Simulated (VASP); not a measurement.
# YTe (Fm-3m) in VASP: a series of runs

The runs below take YTe through vibrations by perturbation theory, with LDA.

All numbers are computed with VASP 6.6.1; they aren't measurements. Logs are shortened: lines on timing, memory, paths and dates and some standing lists are left out, and cuts for length are marked.

### Step 1. The cell of the first run

Symmetry: Fm-3m, No. 225, cubic system. The conventional cell has a = 5.817 Å, b = 5.817 Å, c = 5.817 Å, α = 90.00°, β = 90.00°, γ = 90.00°. Within 3.8 Å of Y (site symmetry m-3m) lie 6 Te at 2.91 Å. Within 3.8 Å of Te (site symmetry m-3m) lie 6 Y at 2.91 Å.

### Step 2. Vibrations by perturbation theory, LDA

File INCAR:

```
SYSTEM = YTe
PREC = Accurate
ENCUT = 520
EDIFF = 1E-8
ISMEAR = -1
SIGMA = 0.15
LREAL = .False.
LASPH = .True.
NELM = 80
ALGO = Normal
ISIF = 2
LWAVE = .False.
LCHARG = .True.
IBRION = 8
NSW = 1
```

File KPOINTS:

```
Automatic mesh
0
Gamma
  12 12 12
  0 0 0
```

File POSCAR:

```
YTe
1.0
    0.0000000000      2.9087209548      2.9087209548
    2.9087209548      0.0000000000      2.9087209548
    2.9087209548      2.9087209548      0.0000000000
Y Te
1 1
Direct
    0.0000000000      0.0000000000      0.0000000000
    0.5000000000      0.5000000000      0.5000000000
```

Potentials or basis: VASP PAW LDA potentials, release 64 (Y_sv, Te).

On the command line:

```console
$ cat potpaw_LDA.64/Y_sv/POTCAR potpaw_LDA.64/Te/POTCAR > POTCAR
$ mpirun -np 1 vasp_std > vasp.out
```

OUTCAR:

```text
SYSTEM = YTe
   PREC = Accurate
   ENCUT = 520
   EDIFF = 1E-8
   ISMEAR = -1
   LREAL = .False.
   LASPH = .True.
   NELM = 80
   ISIF = 2
   IBRION = 8
   NSW = 1

 ion  position               nearest neighbor table
   1  0.000  0.000  0.000-   2 2.91   2 2.91   2 2.91   2 2.91   2 2.91   2 2.91
   2  0.500  0.500  0.500-   1 2.91   1 2.91   1 2.91   1 2.91   1 2.91   1 2.91

  LATTYP: Found a face centered cubic cell.
 ALAT       =     5.8174419096

  Lattice vectors:

 A1 = (   0.0000000000,   2.9087209548,   2.9087209548)
 A2 = (   2.9087209548,   0.0000000000,   2.9087209548)
 A3 = (   2.9087209548,   2.9087209548,   0.0000000000)

Analysis of symmetry for initial positions (statically):
=====================================================================
 Subroutine PRICEL returns:
 Original cell was already a primitive cell.

 Routine SETGRP: Setting up the symmetry group for a
 face centered cubic supercell.

 Subroutine GETGRP returns: Found 48 space group operations
 (whereof 48 operations were pure point group operations)
 out of a pool of 48 trial point group operations.

The static configuration has the point symmetry O_h .

Analysis of symmetry for dynamics (positions and initial velocities):
=====================================================================
 Subroutine PRICEL returns:
 Original cell was already a primitive cell.

 Routine SETGRP: Setting up the symmetry group for a
 face centered cubic supercell.

 Subroutine GETGRP returns: Found 48 space group operations
 (whereof 48 operations were pure point group operations)
 out of a pool of 48 trial point group operations.

The dynamic configuration has the point symmetry O_h .

 Subroutine INISYM returns: Found 48 space group operations
 (whereof 48 operations are pure point group operations),
 and found     1 'primitive' translations

----------------------------------------------------------------------------------------

                                     Primitive cell

  volume of cell :      49.2194

  direct lattice vectors                    reciprocal lattice vectors
     0.000000000  2.908720955  2.908720955    -0.171896860  0.171896860  0.171896860
     2.908720955  0.000000000  2.908720955     0.171896860 -0.171896860  0.171896860
     2.908720955  2.908720955  0.000000000     0.171896860  0.171896860 -0.171896860

  length of vectors
     4.113552623  4.113552623  4.113552623     0.297734096  0.297734096  0.297734096

  position of ions in fractional coordinates (direct lattice)
     0.000000000  0.000000000  0.000000000
     0.500000000  0.500000000  0.500000000

  ion indices of the primitive-cell ions
   primitive index   ion index
                 1           1
                 2           2

----------------------------------------------------------------------------------------

 KPOINTS: Automatic mesh

Automatic generation of k-mesh.
 Grid dimensions read from file:
 generate k-points for:   12   12   12

 Generating k-lattice:

  Cartesian coordinates                     Fractional coordinates (reciprocal lattice)
    -0.014324738  0.014324738  0.014324738     0.083333333  0.000000000  0.000000000
     0.014324738 -0.014324738  0.014324738     0.000000000  0.083333333  0.000000000
     0.014324738  0.014324738 -0.014324738     0.000000000  0.000000000  0.083333333

  Length of vectors
     0.024811175  0.024811175  0.024811175

  Shift w.r.t. Gamma in fractional coordinates (k-lattice)
     0.000000000  0.000000000  0.000000000

 Subroutine IBZKPT returns following result:
 ===========================================

 Found     72 irreducible k-points:
[... 82 lines left out ...]

--------------------------------------- Ionic step        1  -------------------------------------------

 number of electron      17.0000001 magnetization

 Free energy of the ion-electron system (eV)
  ---------------------------------------------------
  ext. energy  EPLUGINS =         0.00000000
  ---------------------------------------------------
  free energy    TOTEN  =       -13.46168228 eV

  energy without entropy =      -13.39187332  energy(sigma->0) =      -13.42677780

 E-fermi :   8.0983     XC(G=0): -10.7338

 val. band max:        8.0303669310   @ k =   0.5000   0.2500   0.0833
 cond. band min:       8.1736371255   @ k =  -0.1667   0.0833   0.0000
 fundamental gap:      0.1432701946
 Fermi energy:         8.0982931198

 k-point     1 :       0.0000    0.0000    0.0000
  band No.  band energies     occupation
      1     -34.9592      2.00000
      2     -15.1347      2.00000
      3     -15.1347      2.00000
      4     -15.1347      2.00000
      5      -5.6362      2.00000
      6       6.1648      1.99999
      7       6.1648      1.99999
      8       6.1648      1.99999
      9       7.7228      1.84876
     10       7.7228      1.84876
     11       7.7228      1.84876
     12       8.5280      0.10786
[... 331 lines left out ...]
 k-point    24 :      -0.4167    0.1667    0.0000
  band No.  band energies     occupation
      1     -34.9419      2.00000
      2     -15.3796      2.00000
      3     -15.1893      2.00000
      4     -15.1513      2.00000
      5      -4.1299      2.00000
      6       1.6921      2.00000
      7       3.5592      2.00000
      8       3.7824      2.00000
      9       9.3522      0.00047
     10       9.9036      0.00001
     11       9.9557      0.00001
     12      11.6399      0.00000

 [... further k-points ...]

------------------------ aborting loop because EDIFF is reached ----------------------------------------

  FORCE on cell =-STRESS in cart. coord.  units (eV):
  Direction    XX          YY          ZZ          XY          YZ          ZX
  --------------------------------------------------------------------------------------
  -------------------------------------------------------------------------------------
  Total        3.1238317      3.1238317      3.1238317      0.0000000     -0.0000000      0.0000000
  in kB      101.6862034    101.6862034    101.6862034      0.0000000     -0.0000000      0.0000000
  external PRESSURE =     101.6862034 kB  Pullay stress =       0.0000000 kB

 VOLUME and BASIS-vectors are now :
 -----------------------------------------------------------------------------
  energy-cutoff  :      520.00
  volume of cell :       49.22
      direct lattice vectors                 reciprocal lattice vectors
     0.000000000  2.908720955  2.908720955    -0.171896860  0.171896860  0.171896860
     2.908720955  0.000000000  2.908720955     0.171896860 -0.171896860  0.171896860
     2.908720955  2.908720955  0.000000000     0.171896860  0.171896860 -0.171896860

 POSITION                                       TOTAL-FORCE (eV/Angst)
 -----------------------------------------------------------------------------------
      0.00000      0.00000      0.00000         0.000000     -0.000000     -0.000000
      2.90872      2.90872      2.90872        -0.000000      0.000000      0.000000
 -----------------------------------------------------------------------------------
    total drift:                                0.000000     -0.000000     -0.000000

  FREE ENERGIE OF THE ION-ELECTRON SYSTEM (eV)
  ---------------------------------------------------
  free  energy   TOTEN  =       -13.4616822759 eV

  energy  without entropy=      -13.3918733159  energy(sigma->0) =      -13.42677780

[... ionic steps 2 to 3 ...]

--------------------------------------- Ionic step        4  -------------------------------------------

------------------------ aborting loop because EDIFF is reached ----------------------------------------

[... ionic steps 5 to 6 ...]

--------------------------------------- Ionic step        7  -------------------------------------------

 Free energy of the ion-electron system (eV)
  ---------------------------------------------------
  ---------------------------------------------------
  free energy    TOTEN  =        -0.04834962 eV

  energy without entropy =       -0.04834962

------------------------ aborting loop because EDIFF is reached ----------------------------------------

 INTERNAL STRAIN TENSOR  FOR ION    2  DIRECTION 1   (eV/Angst):
 -----------------------------------------------------------------------------
     0.00641  0.00000 -0.00000
    -0.00000  0.00071  0.00000
     0.00000  0.00000  0.00071

 INTERNAL STRAIN TENSOR FOR ION    2 for displacements in x,y,z  (eV/Angst):
          X           Y           Z          XY          YZ          ZX
  --------------------------------------------------------------------------------
  x     0.00000     0.00000     0.00000     0.00000     0.00000     0.00000
  y     0.00000     0.00000     0.00000     0.00000     0.00000     0.00000
  z     0.00000     0.00000     0.00000     0.00000     0.00000     0.00000

 SECOND DERIVATIVES (NOT SYMMETRIZED)
 ------------------------------------
               1X          1Y          1Z          2X          2Y          2Z
  1X    -9.508048    0.000000    0.000000    9.508048    0.000000    0.000000
  1Y     0.000000   -9.508048    0.000000    0.000000    9.508048    0.000000
  1Z     0.000000    0.000000   -9.508048    0.000000    0.000000    9.508048
  2X     9.446386    0.000000    0.000000   -9.446386    0.000000    0.000000
  2Y     0.000000    9.446386    0.000000    0.000000   -9.446386    0.000000
  2Z     0.000000    0.000000    9.446386    0.000000    0.000000   -9.446386

 Eigenvectors and eigenvalues of the dynamical matrix
 ----------------------------------------------------

   1 f  =    6.650618 THz    41.787065 2PiTHz  221.840737 cm-1    27.504734 meV
             X         Y         Z           dx          dy          dz
      0.000000  0.000000  0.000000     0.768722    0.000000    0.000000
      2.908721  2.908721  2.908721    -0.639583    0.000000    0.000000
[... 21 lines left out ...]
   6 f/i=    0.010637 THz     0.066836 2PiTHz    0.354822 cm-1     0.043992 meV
             X         Y         Z           dx          dy          dz
      0.000000  0.000000  0.000000    -0.254116   -0.550004   -0.204909
      2.908721  2.908721  2.908721    -0.305425   -0.661055   -0.246282

--------------------------------------------------------------------------------------------------------

 ELASTIC MODULI CONTR FROM IONIC RELAXATION (kBar)
 Direction    XX          YY          ZZ          XY          YZ          ZX
 --------------------------------------------------------------------------------
 XX           0.0000      0.0000      0.0000      0.0000      0.0000      0.0000
 YY           0.0000      0.0000      0.0000      0.0000      0.0000      0.0000
 ZZ           0.0000      0.0000      0.0000      0.0000      0.0000      0.0000
 XY           0.0000      0.0000      0.0000      0.0000      0.0000      0.0000
 YZ           0.0000      0.0000      0.0000      0.0000      0.0000      0.0000
 ZX           0.0000      0.0000      0.0000      0.0000      0.0000      0.0000
 --------------------------------------------------------------------------------
```

Wall time 9.1 min (1 thread of Intel Xeon 8259CL, shared host); peak memory 0.39 GiB.

What came out:

| Property | Result |
| --- | --- |
| Highest phonon frequency at Γ, LO-TO splitting left out | 222 cm⁻¹ |

Phonon frequencies in cm⁻¹ (negative: imaginary):
```tsv
q point	frequencies
(0.000, 0.000, 0.000)	0 0 0 222 222 222
```

Caveat: the cell stands under pressure or tension, which shifts response properties; spin-orbit coupling is left out, which moves the levels of the heavy elements.

### Step 3. Vibrations by perturbation theory, LDA

This run uses another cell than the first one, of 26.41 Å³/atom.

File INCAR:

```
SYSTEM = YTe
ALGO     = Normal         ! electronic algorithm
EDIFF    = 1E-8           ! SCF threshold, eV
ENCUT    = 520            ! plane-wave cutoff, eV
IBRION   = 8              ! ionic algorithm
ISIF     = 2              ! what is computed and relaxed
ISMEAR   = -1             ! smearing method
LASPH    = .TRUE.         ! aspherical terms in the spheres
LCHARG   = .FALSE.        ! write CHGCAR
LREAL    = .FALSE.        ! projectors in reciprocal space
LWAVE    = .FALSE.        ! write WAVECAR
NELM     = 80             ! most SCF steps
NSW      = 1              ! ionic steps
PREC     = Accurate       ! precision mode
SIGMA    = 0.15           ! smearing width, eV
```

File KPOINTS:

```
k-points
0
G
  12 12 12
  0 0 0
```

File POSCAR:

```
YTe
1.0
    0.0000000000      2.9778774550      2.9778774550
    2.9778774550      0.0000000000      2.9778774550
    2.9778774550      2.9778774550      0.0000000000
Y Te
1 1
Direct
    0.0000000000      0.0000000000      0.0000000000
    0.5000000000      0.5000000000      0.5000000000
```

Potentials or basis: VASP PAW LDA potentials, release 64 (Y_sv, Te).

On the command line:

```console
$ cat potpaw_LDA.64/Y_sv/POTCAR potpaw_LDA.64/Te/POTCAR > POTCAR
$ mpirun -np 1 vasp_std > vasp.out
```

OUTCAR:

```text
SYSTEM = YTe
   EDIFF = 1E-8
   ENCUT = 520
   IBRION = 8
   ISIF = 2
   ISMEAR = -1
   LASPH = .TRUE.
   LREAL = .FALSE.
   NELM = 80
   NSW = 1
   PREC = Accurate

 ion  position               nearest neighbor table
   1  0.000  0.000  0.000-   2 2.98   2 2.98   2 2.98   2 2.98   2 2.98   2 2.98
   2  0.500  0.500  0.500-   1 2.98   1 2.98   1 2.98   1 2.98   1 2.98   1 2.98

  LATTYP: Found a face centered cubic cell.
 ALAT       =     5.9557549100

  Lattice vectors:

 A1 = (   0.0000000000,   2.9778774550,   2.9778774550)
 A2 = (   2.9778774550,   0.0000000000,   2.9778774550)
 A3 = (   2.9778774550,   2.9778774550,   0.0000000000)

Analysis of symmetry for initial positions (statically):
=====================================================================
 Subroutine PRICEL returns:
 Original cell was already a primitive cell.

 Routine SETGRP: Setting up the symmetry group for a
 face centered cubic supercell.

 Subroutine GETGRP returns: Found 48 space group operations
 (whereof 48 operations were pure point group operations)
 out of a pool of 48 trial point group operations.

The static configuration has the point symmetry O_h .

Analysis of symmetry for dynamics (positions and initial velocities):
=====================================================================
 Subroutine PRICEL returns:
 Original cell was already a primitive cell.

 Routine SETGRP: Setting up the symmetry group for a
 face centered cubic supercell.

 Subroutine GETGRP returns: Found 48 space group operations
 (whereof 48 operations were pure point group operations)
[... 544 lines left out ...]
    total drift:                                0.000000     -0.000000     -0.000000

  FREE ENERGIE OF THE ION-ELECTRON SYSTEM (eV)
  ---------------------------------------------------
  free  energy   TOTEN  =       -13.6067608068 eV

  energy  without entropy=      -13.5302604033  energy(sigma->0) =      -13.56851061

[... ionic steps 2 to 3 ...]

--------------------------------------- Ionic step        4  -------------------------------------------

------------------------ aborting loop because EDIFF is reached ----------------------------------------

[... ionic steps 5 to 6 ...]

--------------------------------------- Ionic step        7  -------------------------------------------

 Free energy of the ion-electron system (eV)
  ---------------------------------------------------
  ---------------------------------------------------
  free energy    TOTEN  =        -0.04889117 eV

  energy without entropy =       -0.04889117

------------------------ aborting loop because EDIFF is reached ----------------------------------------

 INTERNAL STRAIN TENSOR  FOR ION    2  DIRECTION 1   (eV/Angst):
 -----------------------------------------------------------------------------
     0.00544  0.00000  0.00000
    -0.00000  0.00114  0.00000
     0.00000  0.00000  0.00114

 INTERNAL STRAIN TENSOR FOR ION    2 for displacements in x,y,z  (eV/Angst):
          X           Y           Z          XY          YZ          ZX
  --------------------------------------------------------------------------------
  x     0.00000     0.00000     0.00000     0.00000     0.00000     0.00000
  y     0.00000     0.00000     0.00000     0.00000     0.00000     0.00000
  z     0.00000     0.00000     0.00000     0.00000     0.00000     0.00000

 SECOND DERIVATIVES (NOT SYMMETRIZED)
 ------------------------------------
               1X          1Y          1Z          2X          2Y          2Z
  1X    -7.446390    0.000000    0.000000    7.446390    0.000000    0.000000
  1Y     0.000000   -7.446390    0.000000    0.000000    7.446390    0.000000
  1Z     0.000000    0.000000   -7.446390    0.000000    0.000000    7.446390
  2X     7.343670    0.000000    0.000000   -7.343670    0.000000    0.000000
  2Y     0.000000    7.343670    0.000000    0.000000   -7.343670    0.000000
  2Z     0.000000    0.000000    7.343670    0.000000    0.000000   -7.343670

 Eigenvectors and eigenvalues of the dynamical matrix
 ----------------------------------------------------

   1 f  =    5.876743 THz    36.924665 2PiTHz  196.027044 cm-1    24.304245 meV
             X         Y         Z           dx          dy          dz
      0.000000  0.000000  0.000000     0.000000   -0.000000    0.769880
      2.977877  2.977877  2.977877     0.000000   -0.000000   -0.638188
[... 21 lines left out ...]
   6 f/i=    0.020054 THz     0.126002 2PiTHz    0.668926 cm-1     0.082936 meV
             X         Y         Z           dx          dy          dz
      0.000000  0.000000  0.000000    -0.105583    0.555994    0.294970
      2.977877  2.977877  2.977877    -0.127371    0.670725    0.355837

--------------------------------------------------------------------------------------------------------

 ELASTIC MODULI CONTR FROM IONIC RELAXATION (kBar)
 Direction    XX          YY          ZZ          XY          YZ          ZX
 --------------------------------------------------------------------------------
 XX           0.0000      0.0000      0.0000      0.0000      0.0000      0.0000
 YY           0.0000      0.0000      0.0000      0.0000      0.0000      0.0000
 ZZ           0.0000      0.0000      0.0000      0.0000      0.0000      0.0000
 XY           0.0000      0.0000      0.0000      0.0000      0.0000      0.0000
 YZ           0.0000      0.0000      0.0000      0.0000      0.0000      0.0000
 ZX           0.0000      0.0000      0.0000      0.0000      0.0000      0.0000
 --------------------------------------------------------------------------------
```

OSZICAR:

```text
N       E                     dE             d eps       ncg     rms          rms(c)
DAV:   1     0.614170817519E+02    0.61417E+02   -0.79262E+03  1728   0.126E+03
DAV:   2    -0.103021825111E+02   -0.71719E+02   -0.68853E+02  2152   0.228E+02
DAV:   3    -0.138790888148E+02   -0.35769E+01   -0.35175E+01  2316   0.410E+01
[... 51 lines left out ...]
RMM:  14    -0.488912147274E-01   -0.70826E-07   -0.70595E-07  9206   0.989E-05    0.131E-05
RMM:  15    -0.488911346554E-01    0.80072E-07   -0.30243E-07  8598   0.864E-05    0.158E-05
RMM:  16    -0.488911606660E-01   -0.26011E-07   -0.31810E-07  8924   0.702E-05    0.140E-05
RMM:  17    -0.488911534204E-01    0.72456E-08   -0.13917E-07  8524   0.614E-05    0.170E-05
RMM:  18    -0.488911696365E-01   -0.16216E-07   -0.16130E-07  7986   0.571E-05    0.146E-05
 Linear response finished
```

stdout:

```text
POSCAR found type information on POSCAR Y Te
 POSCAR found :  2 types and       2 ions
 scaLAPACK will be used
 LDA part: xc-table for (Slater(with rela. corr.)+CA(PZ))
 , standard interpolation
 POSCAR, INCAR and KPOINTS ok, starting setup
 FFT: planning ... GRIDC
 FFT: planning ... GRID_SOFT
 FFT: planning ... GRID
[... 14 lines left out ...]
|                                                                             |
 -----------------------------------------------------------------------------

 Linear response reoptimize wavefunctions to high precision
 Linear response DOF=           2
 Linear response progress:
 first order change of Fermi-energy   0.26416E-03
 force on displaced ion       1 direction 1 :  -7.446   0.000   0.000
 Linear response progress:
 first order change of Fermi-energy   0.71466E-04
 force on displaced ion       2 direction 1 :  -7.344   0.000   0.000
 Linear response finished
```

Wall time 9.7 min (1 thread of Intel Xeon 8259CL, shared host); peak memory 0.4 GiB.

Results:

| Quantity | Value |
| --- | --- |
| Highest phonon frequency at Γ, LO-TO splitting left out | 196 cm⁻¹ |

Phonon frequencies in cm⁻¹ (negative: imaginary):
```
              q point           frequencies
(0.000, 0.000, 0.000)  -1 -1 -1 196 196 196
```

Caveat: the cell stands under pressure or tension, which shifts response properties; spin-orbit coupling is left out, which moves the levels of the heavy elements.

(Part 1 of 2 ends here.)

Checking the settings:

The output of some of the VASP runs behind these results holds a warning:

```
Your highest band is occupied at some k-points! Unless you are
performing a calculation for an insulator or semiconductor, without
unoccupied bands, you have included TOO FEW BANDS!! Please increase
the parameter NBANDS in file INCAR to ensure that the highest band
is unoccupied at all k-points. It is always recommended to include
a few unoccupied bands to accelerate the convergence of
molecular-dynamics runs (even for insulators or semiconductors),
since the presence of unoccupied bands improves wavefunction
prediction and helps to suppress 'band-crossings'.
```

With so few bands the highest one wasn't always empty. A run without an empty band can't tell whether further states should be occupied, and if they should, its results are off.

Each run in the table below was done again with the change shown and all else as before. The warning no longer appears. No other runs are compared here.

| run | change | quantity | first run | second run |
| --- | --- | --- | --- | --- |
| YTe, LDA, 12×12×12 mesh, input cell of 26.41 Å³ per atom | NBANDS default → 18 | highest mode of the calculated cell (cm⁻¹) | 196 | 195 |
| YTe, LDA, 12×12×12 mesh, input cell of 24.61 Å³ per atom | NBANDS default → 18 | highest mode of the calculated cell (cm⁻¹) | 222 | 221 |

The values in the table hardly move, which could only be known by checking.

All runs used VASP 6.6.1, the later ones in a build with local bug fixes. The second runs took 5.1 min to 5.6 min each on one core of an Intel Xeon, on a shared host.
